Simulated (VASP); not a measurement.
Set up this calculation in VASP 6.6.1, as the native input.

```
Task                   : relaxation of cell and atoms
Functional             : PBE
Potentials or basis    : VASP PAW PBE potentials, release 64 (Be, Cd, O)
Cutoff                 : 520 eV
k mesh                 : 6 × 6 × 2
Occupations            : gaussian, width 0.05 eV
Spin                   : no spin polarisation
Further INCAR settings : PREC = Normal; LREAL = Auto; ALGO = Fast; EDIFF = 1e-05; ISYM = 0; IBRION = 2; EDIFFG = -0.03; NSW = 110; ISIF = 3
```

The structure of Be3CdO4 lies in POSCAR:

```
Be3CdO4
1.0
    2.9044796600      0.0498425600      0.0046491700
    0.0498425600      2.8473416500     -0.0289396500
    0.0141710900     -0.0882106500      8.6962450300
Be Cd O
3 1 4
Direct
    0.5110880100      0.4997575400      0.7139648400
    0.9998060800      0.9938600800      0.5031406900
    0.5114916100      0.5029028000      0.2759534700
    0.9978273200      0.0051776900      0.9871007600
    0.9785341800      0.4801782700      0.6061467000
    0.5561779000      0.9968790900      0.7881348700
    0.4932074500      0.9283593000      0.3876337600
    0.9988766100      0.5212628000      0.1892533800
```

The cell was built by a generator and needn't be a form met in nature.

The input as run:

INCAR

```
PREC     = Normal         # precision mode
ENCUT    = 520            # plane-wave cutoff, eV
EDIFF    = 1E-5           # SCF threshold, eV
ISMEAR   = 0              # smearing method
SIGMA    = 0.05           # smearing width, eV
LREAL    = Auto         
LASPH    = True           # aspherical terms in the spheres
NELM     = 80             # most SCF steps
ALGO     = Fast           # electronic algorithm
ISIF     = 3              # what is computed and relaxed
LWAVE    = False          # write WAVECAR
LCHARG   = False          # write CHGCAR
GGA      = PE             # functional
IBRION   = 2              # ionic algorithm
NSW      = 110            # ionic steps
EDIFFG   = -0.03          # ionic threshold
ISYM     = 0
```

KPOINTS

```
regular mesh
0
Gamma
  6 6 2
```

Potentials or basis: VASP PAW PBE potentials, release 64 (Be, Cd, O).

Command:

```bash
$ cat potpaw_PBE.64/Be/POTCAR potpaw_PBE.64/Cd/POTCAR potpaw_PBE.64/O/POTCAR > POTCAR
$ mpirun -np 1 vasp_std > vasp.out
```

It gave:

| Item | Value |
| --- | --- |
| Relaxed volume | 8.92 Å³/atom |
| Relaxed cell | a = 2.861 Å, b = 2.862 Å, c = 8.714 Å, α = 89.86°, β = 90.16°, γ = 90.02° |
| Space group after relaxing (to 0.05 Å) | C2 (No. 5) |
| Energy gained by relaxing | 119.4 meV/atom |
| Ionic steps | 16 |
| Pressure after relaxing | 0.0 GPa |
| Largest force after relaxing | 0.014 eV/Å |
| Band gap on the k mesh | 1.76 eV, direct |

Run time: 2.9 min on 1 thread of Intel(R) Xeon(R) Platinum 8488C (Sapphire Rapids), on a shared host, peak memory 0.17 GiB.

A closer look at the VASP input:

The output of the VASP run above holds a warning:

```
You have a (more or less) 'small supercell' and for smaller cells
it is recommended to use the reciprocal-space projection scheme!
The real-space optimization is not efficient for small cells and it
is also less accurate ...
Therefore, set LREAL=.FALSE. in the INCAR file.
```

LREAL = Auto evaluates the projectors on a real-space grid. That approximation is meant to save time in large cells, and LREAL = .FALSE. avoids its error.

So the calculation was run again with this line in the INCAR, all else as before:

```
LREAL = .FALSE.
```

The warning no longer appears.

|  | first run | second run |
| --- | --- | --- |
| relaxed volume per atom (Å³) | 8.92 | 8.92 |
| relaxed length of the first cell vector (Å) | 2.861 | 2.861 |
| relaxed length of the second cell vector (Å) | 2.862 | 2.862 |
| relaxed length of the third cell vector (Å) | 8.714 | 8.716 |
| gap on the k mesh (eV) | 1.76 | 1.76 |

Here the values hardly move, which could only be known by checking.

Both runs used VASP 6.6.1, the later one in a build with local bug fixes. The second took 132 s on one core of an Intel Xeon 6975P-C, on a shared host.
